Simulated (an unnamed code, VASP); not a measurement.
**Os4C in VASP and in the unnamed code**

```
Os C
1.0
    -2.60217    2.60217    2.60217
     2.60217   -2.60217    2.60217
     2.60217    2.60217   -2.60217
Os C
4 1
Direct
  0.50000 0.50000 0.50000
  0.50000 0.00000 0.00000
  0.00000 0.00000 0.50000
  0.00000 0.50000 0.00000
  0.00000 0.00000 0.00000
```

Change from the starting cell: species swapped into the Hg4Pt type (Im-3m, No. 229).

Alike in both runs: task relaxation of cell and atoms; functional PBE; k mesh 10 × 10 × 10; occupations gaussian, width 0.1 eV; no spin polarisation.

|  | VASP | unnamed code |
| --- | --- | --- |
| version | VASP 6.6.1 | unnamed code |
| potentials or method | VASP PAW PBE potentials, release 64 (Os, C), cutoff 600 eV | scalar-relativistic, plane waves, PAW |
| valence electrons in the cell | 36 | 68 |

|  | VASP | unnamed code | unnamed code less VASP |
| --- | --- | --- | --- |
| gap on the k mesh at the Fermi level, each at its own relaxed structure (eV) | none | none | - |
| relaxed volume (Å³/atom) | 14.13 | 14.11 | -0.023 |
| relaxed length of the cell vector where the two differ most in proportion (Å) | 4.511 | 4.508 | -0.0025 |

A gap of «none» marks a metal or a gap that the smearing closes. VASP's potentials hold 36 valence electrons a cell and the unnamed code's 68, so a difference there can come from the potentials and not from the codes.

Neither program's run includes spin-orbit coupling. Noted on VASP's run: too few bands were computed for a metal, which may touch its energy and stress.

How long it took:

|  | VASP | unnamed code |
| --- | --- | --- |
| wall time | not given | 21 s |
| run on | 1 core | 1 thread |
| processor | Intel Xeon Platinum 8259CL (Skylake/Cascade Lake) | AMD EPYC 7B13 (Zen 3) |
| launch command | `mpirun -np 1 vasp_std > vasp.out` | `dft run input.yaml --threads 1 --pin off --max-ram 2048MiB --backend cpu --events-out ev --progress --plain --runs-dir out` |

Each time is that of a single run on a host shared with other jobs, which can slow it. The unnamed code's time covers its whole relaxation, of 4 steps. The unnamed code was a development build. These times show the scale of the cost.

Refining the calculation:

There is a warning in the output of the VASP run above:

```
Your highest band is occupied at some k-points! Unless you are
performing a calculation for an insulator or semiconductor, without
unoccupied bands, you have included TOO FEW BANDS!! Please increase
the parameter NBANDS in file INCAR to ensure that the highest band
is unoccupied at all k-points. It is always recommended to include
a few unoccupied bands to accelerate the convergence of
molecular-dynamics runs (even for insulators or semiconductors),
since the presence of unoccupied bands improves wavefunction
prediction and helps to suppress 'band-crossings'.
```

With 22 bands the highest one wasn't always empty. A run without an empty band can't tell whether further states should be occupied, and if they should, its results are off.

The run was repeated with this line in the INCAR, all else as before:

```
NBANDS = 31
```

The warning no longer appears.

|  | first run | second run |
| --- | --- | --- |
| relaxed volume per atom (Å³) | 14.13 | 14.13 |
| relaxed length of the first cell vector (Å) | 4.511 | 4.511 |

Here the values hardly move, which could only be known by checking.

Both runs used VASP 6.6.1, the later one in a build with local bug fixes.
